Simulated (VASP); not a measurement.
The system is GaSiP.

```
Ga Si P
1.0
     3.72944    0.00000    0.00000
     0.00000    3.72944    0.00000
     0.00000    0.00000    6.56336
Ga Si P
2 2 2
Cartesian
  1.8647 0.0000 1.3488
  0.0000 1.8647 5.2146
  1.8647 0.0000 4.2563
  0.0000 1.8647 2.3070
  0.0000 0.0000 0.0000
  1.8647 1.8647 0.0000
```

* Program: VASP 6.6.1
* Task: relaxation of cell and atoms
* Functional: PBE
* Potentials or basis: VASP PAW PBE potentials, release 64 (Ga_d, Si, P)
* Cutoff: 600 eV
* k mesh: 6 × 6 × 4
* Occupations: gaussian, width 0.1 eV
* Spin: no spin polarisation

At the start: pressure 22.3 GPa; volume 15.21 Å³/atom.

**Question.** How do energy, volume and symmetry change on relaxing?

**Answer.** Over 42 steps the energy falls by 617.4 meV/atom and the volume is 17.24 Å³/atom (+13.3 %); space group P4/nmm (No. 129, to 0.1 Å) before and after.

The path:
```csv
step,energy change (eV),largest force (eV/Å),pressure (GPa),volume (Å³)
1,0.0000,4.4337,22.25,91.29
3,-1.9696,1.0809,-2.74,113.30
5,-2.2738,1.0651,4.06,100.78
7,-2.4078,0.3121,1.16,103.83
9,-2.4741,0.2692,0.17,104.83
11,-2.6854,0.7169,-2.45,106.84
13,-2.7971,1.9407,-1.93,108.46
15,-2.8924,2.0016,-1.81,108.96
17,-2.9266,1.9269,-1.76,108.91
19,-3.1583,1.3855,-2.60,107.64
21,-3.3958,0.6030,-1.50,102.68
23,-3.4756,0.1953,-1.46,102.99
25,-3.5382,0.3075,1.23,99.81
27,-3.5684,0.3712,-0.44,102.17
29,-3.5896,0.3940,-2.67,105.77
31,-3.6445,0.3599,-2.52,106.25
33,-3.6662,0.3388,-1.97,106.69
35,-3.6668,0.3466,-2.11,106.63
37,-3.7021,0.0795,0.18,103.27
39,-3.7038,0.0410,0.18,103.23
41,-3.7045,0.0470,0.03,103.39
42,-3.7046,0.0397,0.02,103.42
```

Final structure:
```
Ga Si P
1.0
     3.35599    0.00000    0.00000
     0.00000    3.35599    0.00000
     0.00000    0.00000    9.18275
Ga Si P
2 2 2
Cartesian
  1.6780 0.0000 2.3684
  0.0000 1.6780 6.8143
  1.6780 0.0000 5.0858
  0.0000 1.6780 4.0970
  0.0000 0.0000 0.0000
  1.6780 1.6780 0.0000
```

Caveat: the highest band isn't always empty, so the run may have too few bands; a cell axis changed by over 15 % at a fixed basis, so the end point is rough.

Run time: the PBE cell relaxation behind this (6 atoms in its input) took 39 min of wall time on one MPI rank of virtual AMD Turin. Command: `mpirun -np 1 vasp_std > vasp.out`. The host was shared, so the time is rough.

Checking the settings:

There is a warning in the output of the VASP run above:

```
Your highest band is occupied at some k-points! Unless you are
performing a calculation for an insulator or semiconductor, without
unoccupied bands, you have included TOO FEW BANDS!! Please increase
the parameter NBANDS in file INCAR to ensure that the highest band
is unoccupied at all k-points. It is always recommended to include
a few unoccupied bands to accelerate the convergence of
molecular-dynamics runs (even for insulators or semiconductors),
since the presence of unoccupied bands improves wavefunction
prediction and helps to suppress 'band-crossings'.
```

With 26 bands the highest one wasn't always empty. A run without an empty band can't tell whether further states should be occupied, and if they should, its results are off.

The run was repeated with this line in the INCAR, all else as before:

```
NBANDS = 37
```

The warning no longer appears.

|  | first run | second run |
| --- | --- | --- |
| relaxed volume per atom (Å³) | 17.24 | 17.27 |
| relaxed length of the first cell vector (Å) | 3.356 | 3.354 |
| relaxed length of the third cell vector (Å) | 9.183 | 9.211 |

Here the values hardly move, which could only be known by checking.

Both runs used VASP 6.6.1, the later one in a build with local bug fixes. The second took 22 min on one core of an Intel Xeon 6975P-C, on a shared host.
